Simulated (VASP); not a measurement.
## Bi2Se3: excitons from the Bethe-Salpeter equation

Aim: the optical spectrum of Bi2Se3 with the electron-hole interaction. The cell has space group R-3m, a computed entry that need not be the common form of this compound. The start is a computed cell from the Materials Project.

Method: PBE; plane waves and PAW (Bi_d_GW, Se_GW), in the first sound run; inputs show where later runs differ, in VASP 6.6.1.

The experiments to compare with:

“Pressure-induced phase transition in Bi2Se3 at 3 GPa: electronic topological transition or not?” (2016, arxiv:1602.05854) quotes from earlier work for Bi2Se3, rhombohedral alpha (bulk crystal): band gap (bulk band gap, quoted from earlier experiment) about 0.35 eV [literature value quoted in passing; method, temperature and doping not given].

Report form: the programs' logs are mostly left out.

### 1. Set-up

The structure is trigonal, space group R-3m (No. 166). The conventional cell has a = 4.191 Å, b = 4.191 Å, c = 29.929 Å, α = 90.00°, β = 90.00°, γ = 120.00°. Nearest to Bi lie 6 Se at 2.89 to 3.11 Å. Se has 6 Bi at 3.11 Å nearest. Nearest to Se lie 3 Bi at 2.89 Å. Farther neighbours and most contacts between anions are not listed.

Coordinates:

```
Bi Se
1.0
     2.09568    1.20994    9.97623
    -2.09568    1.20994    9.97623
     0.00000   -2.41989    9.97623
Bi Se
2 3
Direct
  0.39843 0.39843 0.39843
  0.60157 0.60157 0.60157
  0.00000 0.00000 0.00000
  0.21571 0.21571 0.21571
  0.78429 0.78429 0.78429
```

### 2. Ground state

The orbitals come from a self-consistent PBE run with a tight EDIFF and a narrow smearing. KPOINTS_OPT adds the bands along a path, which shows whether the mesh holds the band edges.

INCAR reads:

```
SYSTEM = Bi2Se3
PREC = Accurate
ENCUT = 300
EDIFF = 1E-08
NELM = 100
ISMEAR = 0
SIGMA = 0.01
LREAL = .FALSE.
ALGO = Normal
GGA = PE
NBANDS = 32
LORBIT = 11
LWAVE = .TRUE.
LCHARG = .FALSE.
KPAR = 8
```

POSCAR reads:

```
Bi2Se3
1.0
    2.0956832629      1.2099432960      9.9762290674
   -2.0956832629      1.2099432960      9.9762290674
    0.0000000000     -2.4198865920      9.9762290674
Bi Se
2 3
Direct
    0.3984350000      0.3984350000      0.3984350000
    0.6015650000      0.6015650000      0.6015650000
    0.0000000000      0.0000000000      0.0000000000
    0.2157150000      0.2157150000      0.2157150000
    0.7842850000      0.7842850000      0.7842850000
```

KPOINTS reads:

```
Automatic mesh
0
Gamma
4 4 4
0 0 0
```

KPOINTS_OPT reads:

```
Line mode
12
Line-mode
Reciprocal
  0.00000000   0.00000000   0.00000000 GAMMA
  0.50000000   0.00000000   0.00000000 L

  0.50000000   0.00000000   0.00000000 L
  0.50000000   0.17647298  -0.17647298 B1

  0.82352702   0.50000000   0.17647298 B
  0.50000000   0.50000000   0.50000000 Z

  0.50000000   0.50000000   0.50000000 Z
  0.00000000   0.00000000   0.00000000 GAMMA

  0.00000000   0.00000000   0.00000000 GAMMA
  0.33823649   0.00000000  -0.33823649 X

  0.66176351   0.33823649   0.00000000 Q
  0.50000000   0.50000000   0.00000000 F

  0.50000000   0.50000000   0.00000000 F
  0.66176351   0.66176351   0.17647298 P1

  0.66176351   0.66176351   0.17647298 P1
  0.50000000   0.50000000   0.50000000 Z

  0.50000000   0.00000000   0.00000000 L
  0.82352702   0.33823649   0.33823649 P
```

PAW data sets: Bi_d_GW and Se_GW (PBE family, release 64).

Started as:

```bash
> mpirun -np 8 vasp_std
```

The job ended after 3.1 min (8 MPI ranks of AMD EPYC 7R43, shared host; peak memory 3.7 GiB).

Numbers from this step:

* free energy (TOTEN): -20.18 eV
* Fermi energy: 2.528 eV
* pressure: -0.5855 GPa
* least gap on mesh and path: 0.4358 eV
* least direct gap on mesh and path: 0.4358 eV

The highest empty bands on the path are converged less tightly, to about 0.1 eV. The electronic bands at the labelled points (eV, zero at the valence-band top; v1 is the highest filled band, c1 the lowest empty one):

```csv
point,v4,v3,v2,v1,c1,c2,c3,c4
Γ,-1.46,-0.94,-0.94,0.00,0.44,1.68,1.68,2.27
0.45 of the way,-1.30,-0.99,-0.96,-0.38,1.41,2.07,2.33,2.78
L,-2.47,-1.64,-1.00,-0.50,1.11,2.24,3.08,3.16
0.55 of the way,-2.18,-1.68,-1.21,-0.90,2.36,2.60,3.14,3.42
B1,-2.38,-1.53,-0.81,-0.55,1.88,2.48,2.87,3.92
jump to B,-2.38,-1.53,-0.81,-0.55,1.88,2.48,2.87,3.92
0.45 of the way,-1.55,-1.32,-0.83,-0.70,2.05,2.33,2.63,2.78
Z,-1.25,-1.04,-1.04,-0.34,0.71,1.85,1.85,2.21
0.45 of the way,-1.39,-0.99,-0.99,-0.20,0.61,1.77,1.77,2.24
Γ,-1.46,-0.94,-0.94,0.00,0.44,1.68,1.68,2.27
0.55 of the way,-2.25,-0.99,-0.60,-0.44,1.65,2.00,2.45,3.30
X,-2.56,-1.50,-0.87,-0.55,1.89,2.65,2.72,4.06
jump to Q,-2.56,-1.50,-0.87,-0.55,1.89,2.65,2.72,4.06
0.45 of the way,-2.65,-1.08,-0.64,-0.42,1.66,1.83,2.47,3.95
F,-1.71,-1.44,-1.23,-0.89,1.53,2.18,2.64,3.12
0.45 of the way,-1.82,-1.33,-1.22,-0.92,1.52,2.19,2.61,3.13
P1,-2.03,-1.17,-1.16,-0.95,1.46,2.27,2.51,3.15
0.55 of the way,-1.74,-1.10,-0.90,-0.21,1.19,2.13,2.56,2.85
Z,-1.25,-1.04,-1.04,-0.34,0.71,1.85,1.85,2.21
jump to L,-2.47,-1.64,-1.00,-0.50,1.11,2.24,3.08,3.16
0.55 of the way,-2.32,-1.40,-1.06,-0.70,1.27,2.34,2.65,3.20
P,-2.03,-1.17,-1.16,-0.95,1.46,2.27,2.51,3.15
```

Of the projections kept (Bi, Se), the largest for each band there, as a share of the weight inside these atoms' spheres; weight between the spheres isn't counted:

```csv
point,v4,v3,v2,v1,c1,c2,c3,c4
Γ,Se 0.77,Se 0.94,Se 0.94,Se 0.79,Bi 0.72,Bi 0.77,Bi 0.77,Bi 0.62
L,Se 0.68,Se 0.86,Se 0.94,Se 0.78,Bi 0.62,Bi 0.64,Se 0.53,Se 0.55
B1,Se 0.62,Se 0.89,Se 0.85,Se 0.79,Bi 0.53,Bi 0.59,Bi 0.50,Bi 0.51
B,Se 0.62,Se 0.89,Se 0.85,Se 0.79,Bi 0.53,Bi 0.59,Bi 0.50,Bi 0.51
Z,Se 0.65,Se 0.95,Se 0.95,Se 0.69,Bi 0.54,Bi 0.73,Bi 0.73,Bi 0.65
Γ,Se 0.77,Se 0.94,Se 0.94,Se 0.79,Bi 0.72,Bi 0.77,Bi 0.77,Bi 0.62
```

The cell has a gap of 0.436 eV on mesh and path. Spin-orbit coupling is left out, which can shift or reorder these edges. Forces of up to 0.083 eV/Å remain in these settings.

### 3. Empty bands

ALGO = Exact makes the empty bands from the converged ground state in one step. LOPTICS writes the k-derivatives of the orbitals (WAVEDER), which give the long-wavelength limit of the screening.

INCAR reads:

```
SYSTEM = Bi2Se3
PREC = Accurate
ENCUT = 300
ISMEAR = 0
SIGMA = 0.01
LREAL = .FALSE.
GGA = PE
NBANDS = 352
ALGO = Exact
NELM = 1
LWAVE = .TRUE.
LCHARG = .FALSE.
LOPTICS = .TRUE.
NEDOS = 1000
CSHIFT = 0.1
```

POSCAR is that of step 2.

KPOINTS is that of step 2.

Started as:

```bash
> mpirun -np 8 vasp_std
```

Wall time 56 s (8 MPI ranks); peak memory 2.1 GiB.

The gap is read on the k-mesh alone, so it is an upper bound where the band edges lie off the mesh, and a coarse mesh can show a gap where there is none.

This step gave:

```
gap on the k-mesh              : 0.4358 eV
least direct gap on the k-mesh : 0.4358 eV
```

WAVECAR now holds 352 bands for 52 electrons. Its independent-particle dielectric tensor has xx, yy, zz = 21.9, 21.9, 23.9 on this mesh. It isn't tested for convergence in mesh or bands and lacks local fields, and at a small direct gap a coarse mesh makes it too large, which overscreens the GW step.

### 4. G0W0

This step: G0W0 on PBE; plane waves and PAW (Bi_d_GW, Se_GW) (VASP 6.6.1).

G0W0 keeps orbitals and screening fixed and shifts each of the lowest NBANDSGW levels once. LWAVE keeps the quasiparticle levels in WAVECAR, and the W files hold the screened interaction for the next step.

INCAR reads:

```
SYSTEM = Bi2Se3
PREC = Accurate
ENCUT = 300
ISMEAR = 0
SIGMA = 0.01
LREAL = .FALSE.
GGA = PE
NBANDS = 352
ALGO = EVGW0
NELMGW = 1
ENCUTGW = 100
NOMEGA = 48
PRECFOCK = Fast
NBANDSGW = 40
LWAVE = .TRUE.
LCHARG = .FALSE.
```

POSCAR is that of step 3.

KPOINTS is that of step 3.

Started as:

```bash
> mpirun -np 8 vasp_std
```

It took 41 min on 8 MPI ranks; peak memory 3.5 GiB; 5.5 h of CPU time.

Numbers from this step:

```
quasiparticle gap on the mesh                 : 1.397 eV
smallest direct quasiparticle gap on the mesh : 1.397 eV
gap of the starting orbitals on the mesh      : 0.4358 eV
```

GW takes the gap from 0.436 to 1.397 eV. Spin-orbit coupling is left out. The value holds for 352 bands, ENCUTGW = 100 eV and this mesh, and isn't shown to be converged in them. VASP warns that the automatic setting of its frequency mesh failed and advises more k points, so the value is in doubt.

### 5. BSE, Tamm-Dancoff

This step: BSE on G0W0 on PBE; plane waves and PAW (Bi_d_GW, Se_GW) (VASP 6.6.1).

The Bethe-Salpeter equation adds the screened attraction of electron and hole to the quasiparticle pairs; ANTIRES = 0 leaves out the coupling to antiresonant pairs.

INCAR reads:

```
SYSTEM = Bi2Se3
PREC = Accurate
ENCUT = 300
ISMEAR = 0
SIGMA = 0.01
LREAL = .FALSE.
GGA = PE
NBANDS = 352
ALGO = BSE
NBANDSO = 5
NBANDSV = 4
OMEGAMAX = 25
NEDOS = 1000
CSHIFT = 0.1
PRECFOCK = Fast
LWAVE = .FALSE.
LCHARG = .FALSE.
ENCUTGW = 100
ANTIRES = 0
```

POSCAR is that of step 4.

KPOINTS is that of step 4.

Started as:

```bash
> mpirun -np 8 vasp_std
```

Wall time 31 s (8 MPI ranks); peak memory 3.2 GiB.

This step gave:

* lowest excitation: 1.242 eV

The imaginary dielectric function has structure finer than the step of the table below, so its rows give means over 1 eV, whole bins alone (the curve runs from 0 to 25 eV). Peaks (eV: height): xx 2.3: 34.5, 3.1: 64.9, 3.4: 45.3; zz 4.4: 16.2, 9.5: 84.2.

From 5 filled and 4 empty bands alone, without any pair above OMEGAMAX = 25 eV, so strength is missing wherever others contribute; lines are broadened by CSHIFT, which also makes the tail under the first line. Imaginary dielectric function against photon energy; means over each step:

```csv
photon energy (eV),xx,zz
1,0.517,2.40
2,12.5,3.40
3,33.3,6.29
4,14.8,10.9
5,3.93,6.54
6,1.32,4.34
7,0.597,4.07
8,0.133,1.57
9,0.0626,19.1
10,0.0394,8.27
11,0.0276,0.444
12,0.0203,0.164
13,0.0154,0.0869
14,0.0121,0.0542
15,0.00960,0.0370
16,0.00777,0.0269
17,0.00639,0.0203
18,0.00534,0.0159
19,0.00449,0.0127
20,0.00382,0.0104
21,0.00329,0.00859
22,0.00284,0.00724
```

Some of the lowest 40 states alone, with states under 2.5 meV apart joined, scaled to the strongest line shown. Lines of the exciton spectrum (strongest = 100):

```csv
position (eV),lines merged,oscillator strength
1.242,1,15
1.568,1,0.0
1.647,1,0.1
2.024,1,0.0
2.207,2,48
2.211,1,0.0
2.215,2,0.0
2.246,1,15
2.343,2,100
2.589,2,7.2
2.600,2,21
2.619,1,15
2.697,2,6.6
2.714,1,0.0
2.724,1,0.0
2.773,5,7.3
2.793,1,1.8
2.805,4,3.2
2.808,1,2.9
2.812,1,0.0
2.869,1,0.0
2.885,2,0.0
2.928,1,1.1
2.935,1,0.0
```

The lowest excitation lies at 1.242 eV, -154 meV against the direct gap of these orbitals, a distance that this coarse mesh makes far too large. Peak heights aren't converged with the mesh, least of all at the onset.

### 6. Without the electron-hole attraction

This step: BSE on G0W0 on PBE, without the electron-hole attraction; plane waves and PAW (Bi_d_GW, Se_GW) (VASP 6.6.1).

LADDER = .FALSE. removes the attraction and keeps the local fields, which shows what the attraction does.

Changes to INCAR since step 5:

```diff
@@ -19 +19,2 @@
 ANTIRES = 0
+LADDER = .FALSE.
```

POSCAR is that of step 5.

KPOINTS is that of step 5.

Started as:

```bash
> mpirun -np 8 vasp_std
```

Wall time 29 s (8 MPI ranks); peak memory 2.2 GiB.

This step gave:

```yaml
lowest_excitation: 1.405 eV
```

The imaginary dielectric function has structure finer than the step of the table below, so its rows give means over 1 eV, whole bins alone (the curve runs from 0 to 25 eV). Peaks (eV: height): xx 2.8: 20.1, 3.3: 24.0, 3.8: 34.9, 4.2: 34.9; zz 10.3: 109.

From 5 filled and 4 empty bands alone, without any pair above OMEGAMAX = 25 eV, so strength is missing wherever others contribute; lines are broadened by CSHIFT, which also makes the tail under the first line. Imaginary dielectric function against photon energy; means over each step:

```csv
photon energy (eV),xx,zz
1,0.235,1.79
2,2.41,2.90
3,16.8,5.05
4,27.9,8.21
5,12.5,6.69
6,5.03,4.29
7,1.87,2.76
8,0.448,2.26
9,0.137,1.02
10,0.0617,28.5
11,0.0407,3.65
12,0.0289,0.414
13,0.0215,0.163
14,0.0164,0.0883
15,0.0129,0.0556
16,0.0104,0.0382
17,0.00847,0.0278
18,0.00701,0.0211
19,0.00589,0.0165
20,0.00497,0.0133
21,0.00426,0.0108
22,0.00367,0.00900
23,0.00319,0.00759
```

The lowest excitation lies at 1.405 eV, +162 meV against the Tamm-Dancoff singlet. Peak heights aren't converged with the mesh, least of all at the onset.

### 7. Independent quasiparticles

This step: BSE on G0W0 on PBE, independent quasiparticles; plane waves and PAW (Bi_d_GW, Se_GW) (VASP 6.6.1).

With LADDER and LHARTREE off the pairs don't interact at all, so the lowest line must equal the direct gap.

Changes to INCAR since step 6:

```diff
@@ -20 +20,2 @@
 LADDER = .FALSE.
+LHARTREE = .FALSE.
```

POSCAR is that of step 6.

KPOINTS is that of step 6.

Started as:

```bash
> mpirun -np 8 vasp_std
```

It took 8.4 s on 8 MPI ranks; peak memory 2.2 GiB; 61 s of CPU time.

This step gave:

```yaml
lowest_excitation: 1.397 eV
```

The imaginary dielectric function has structure finer than the step of the table below, so its rows give means over 1 eV, whole bins alone (the curve runs from 0 to 25 eV). Peaks (eV: height): xx 2.8: 22.7, 3.7: 41.0, 4.1: 35.8; zz 1.4: 9.20, 2.4: 15.2, 2.8: 16.1, 3.8: 27.7, 4.1: 42.4.

From 5 filled and 4 empty bands alone, without any pair above OMEGAMAX = 25 eV, so strength is missing wherever others contribute; lines are broadened by CSHIFT, which also makes the tail under the first line. The imaginary dielectric function by photon energy; means over each step:

```csv
photon energy (eV),xx,zz
1,0.259,2.31
2,2.77,4.87
3,18.9,10.2
4,30.1,26.8
5,10.2,18.7
6,3.26,3.45
7,1.38,0.704
8,0.320,0.302
9,0.111,0.0957
10,0.0553,0.0572
11,0.0372,0.0388
12,0.0267,0.0278
13,0.0200,0.0208
14,0.0154,0.0160
15,0.0121,0.0126
16,0.00978,0.0101
17,0.00798,0.00829
18,0.00663,0.00688
19,0.00557,0.00576
20,0.00472,0.00488
21,0.00404,0.00418
```

The lowest excitation lies at 1.397 eV, +154 meV against the Tamm-Dancoff singlet. Peak heights aren't converged with the mesh, least of all at the onset.

### 8. Summary

This step: BSE on G0W0 on PBE; plane waves and PAW (VASP 6.6.1).

No new run; the numbers come from the runs before.

Cost is wall time times ranks on a shared host, for this step alone, without the steps before it. Excitations by level:

```csv
level,first excitation (eV),cost (core minutes)
"BSE, Tamm-Dancoff",1.242,4.13
without the electron-hole attraction,1.405,3.87
independent quasiparticles,1.397,1.12
```

### 9. Summary of results

| Item | Value |
| --- | --- |
| BSE, Tamm-Dancoff | lowest vertical excitation 1.242 eV; direct gap 1.397 eV |
| without the electron-hole attraction | lowest vertical excitation 1.405 eV; direct gap 1.397 eV |
| independent quasiparticles | lowest vertical excitation 1.397 eV; direct gap 1.397 eV |

**Reading.** The Bethe-Salpeter equation puts the lowest vertical singlet excitation at 1.242 eV, 0.15 eV below the direct gap of 1.397 eV; the states within 10 meV of it carry 15 % of the strength of the strongest such group among the lowest 40 states. The attraction moves the centre of weight of eps2 xx over the computed range by -0.82 eV against the run without the attraction, a shift that holds the same mesh error. The binding energy was not obtained: in a well-screened crystal the exciton spreads over many cells, and on this mesh its distance from the gap is set by the mesh and is far too large. On such a mesh the heights of single peaks aren't converged either. Bands, response cutoff and mesh of the GW step weren't tested in this session. Only the bands set by NBANDSO and NBANDSV form pairs, and any pair above OMEGAMAX = 25 eV is dropped, so the spectrum is that of this window; the window can cut degenerate bands, and the ratio of directions in the curves is that of the window, not of the crystal. VASP warned in the GW step that its automatic frequency mesh may not suit quasiparticle energies. Spin-orbit coupling is left out; with Bi and Se in the cell it can split or shift band edges, by an amount that depends on which atoms form them and isn't tested here, and in small-gap compounds of such heavy atoms it can invert the bands. Not tabulated here, as repeats of values shown or as unfit to read for their mesh, reference level or band range: eps2 curves (empty bands); eps1 curves and static values (BSE, empty bands, independent quasiparticles, without the electron-hole attraction); exciton binding energies (BSE); line lists of runs without attraction (independent quasiparticles, without the electron-hole attraction).

Comparison with the measured values:

```
                 quantity  measured              PBE      G0W0 on PBE
band gap (least gap) (eV)      0.35  0.44 (+0.09 eV)  1.40 (+1.05 eV)
```

Measured values from arxiv:1602.05854 (2016).

**Verdict.** For the band gap, of the levels listed nearest comes PBE (+0.09 eV) and farthest G0W0 on PBE (+1.05 eV). Spin-orbit coupling, where left out, can change the gap with such heavy elements. Zero-point and thermal motion shift the measured gap. No cell relaxation is part of this session.

### Going back to the frequency grid

The log of the run of step 4 holds a warning that should have been acted on:

```text
 -----------------------------------------------------------------------------
|                                                                             |
|           W    W    AA    RRRRR   N    N  II  N    N   GGGG   !!!           |
|           W    W   A  A   R    R  NN   N  II  NN   N  G    G  !!!           |
|           W    W  A    A  R    R  N N  N  II  N N  N  G       !!!           |
|           W WW W  AAAAAA  RRRRR   N  N N  II  N  N N  G  GGG   !            |
|           WW  WW  A    A  R   R   N   NN  II  N   NN  G    G                |
|           W    W  A    A  R    R  N    N  II  N    N   GGGG   !!!           |
|                                                                             |
|     Automatic setting of frequency mesh for GW failed. Frequency mesh       |
|     properly not suitable for determining QP energies. Consider             |
|     increasing number of kpoints.                                           |
|                                                                             |
 -----------------------------------------------------------------------------
```

The input set NOMEGA = 48 and nothing else about the grid, which reaches 267 eV with a spacing of 2.09 eV near 10 eV. Its first step, 2.16 eV, is too large beside a starting gap of 0.44 eV. The warning suggests more k points, but the grid itself can be refined on the same mesh. Unless CSHIFT is set, fewer frequencies also mean a wider broadening of the response, and a wide broadening shifts the quasiparticle levels.

The cure is more frequencies, with the end of the grid's dense part (OMEGAMAX) set by hand. CSHIFT is fixed as well, or the broadening would change with every grid. After a fresh ground state and empty bands, the GW step runs with these changes:

```diff
-NOMEGA = 48
+NOMEGA = 384
+MAXMEM = 1400
+OMEGAMAX = 30
+CSHIFT = 0.2
```

MAXMEM only caps each rank's memory. Started by `mpirun -np 32 vasp_std`, it gives these band edges in OUTCAR:

```text
 k-point   1 :       0.0000    0.0000    0.0000
  band No.  KS-energies  QP-energies   sigma(KS)   V_xc(KS)     V^pw_x(r,r')   Z            occupation Imag(sigma)
    ...
     26       2.4696       2.2525     -12.3959     -12.0994     -13.1374       0.7323       2.0000       0.0293
     27       2.9054       2.9731     -10.1357     -10.2241      -7.2614       0.7645       0.0000      -0.0343
```

All runs of the test:

| run | NOMEGA | OMEGAMAX (eV) | CSHIFT (eV) | spacing near 10 eV (eV) | grid warning | gap (eV) | wall time |
| --- | --- | --- | --- | --- | --- | --- | --- |
| first run | 48 | default | default | 2.09 | yes | 1.397 | 41 min |
| the same again | 48 | default | default | 2.09 | yes | 1.397 | 8.7 min |
| test | 192 | 30 | 0.4 | 0.16 | no | 0.738 | 9.9 min |
| test | 192 | 30 | 0.2 | 0.16 | no | 0.721 | 11 min |
| rerun | 384 | 30 | 0.2 | 0.15 | no | 0.721 | 16 min |

Doubling the grid from 192 to 384 points moves the gap by under 1 meV, and the warning is gone. By the logs the larger grid is hardly any finer near 10 eV, so it doesn't test the spacing there. Halving the broadening from 0.4 to 0.2 eV moves it by 17 meV. Apart from that spacing, the frequency integration is now good to about 0.02 eV. The first run was on 8 MPI ranks of AMD EPYC 7R43 (Zen 3), shared host. The new runs used another build of VASP 6.6.1, on 32 MPI ranks of AMD EPYC (Zen 5) in a virtual machine, shared host.

The Bethe-Salpeter steps read the quasiparticle levels and the screening, so they were run again on the new ones:

| step | lowest excitation, first (eV) | rerun (eV) | below the direct gap, first (eV) | below it, rerun (eV) | wall time |
| --- | --- | --- | --- | --- | --- |
| BSE, Tamm-Dancoff | 1.242 | 0.674 | 0.154 | 0.046 | 31 s → 15 s |
| without the electron-hole attraction | 1.405 | 0.729 | -0.008 | -0.008 | 29 s → 11 s |
| independent quasiparticles | 1.397 | 0.721 | 0.000 | 0.000 | 8.4 s → 5 s |

The quasiparticle gap on this mesh is 0.72 eV, not 1.40 eV: the first grid put it 0.68 eV (94 %) too high. The GW correction to the starting gap is +0.28 eV in place of +0.96 eV. Anything else that rests on VASP's first quasiparticle levels still carries the first grid's error. The reruns keep the bands, response cutoff and k mesh of the first, so they say nothing about convergence in those.

[Lines on the potential files, build, host, timing and source positions are cut from VASP's logs without a mark.]

[Logs are printed without paths, hosts, clocks, repeated set-up lines and the standing remarks that a program may print on its own settings, such as how far it seeks lower states.]

[Hosts, paths, dates, database ids (printed as entryN), source tags and the programs' standing remarks are cut or masked in the printed files.]

[Pressures printed for these runs are not shown converged in the cutoff: they can be off by several GPa and have the wrong sign.]

[In band tables of VASP the shares of atoms and orbitals are scaled to a sum of 1 inside the atoms' spheres.]
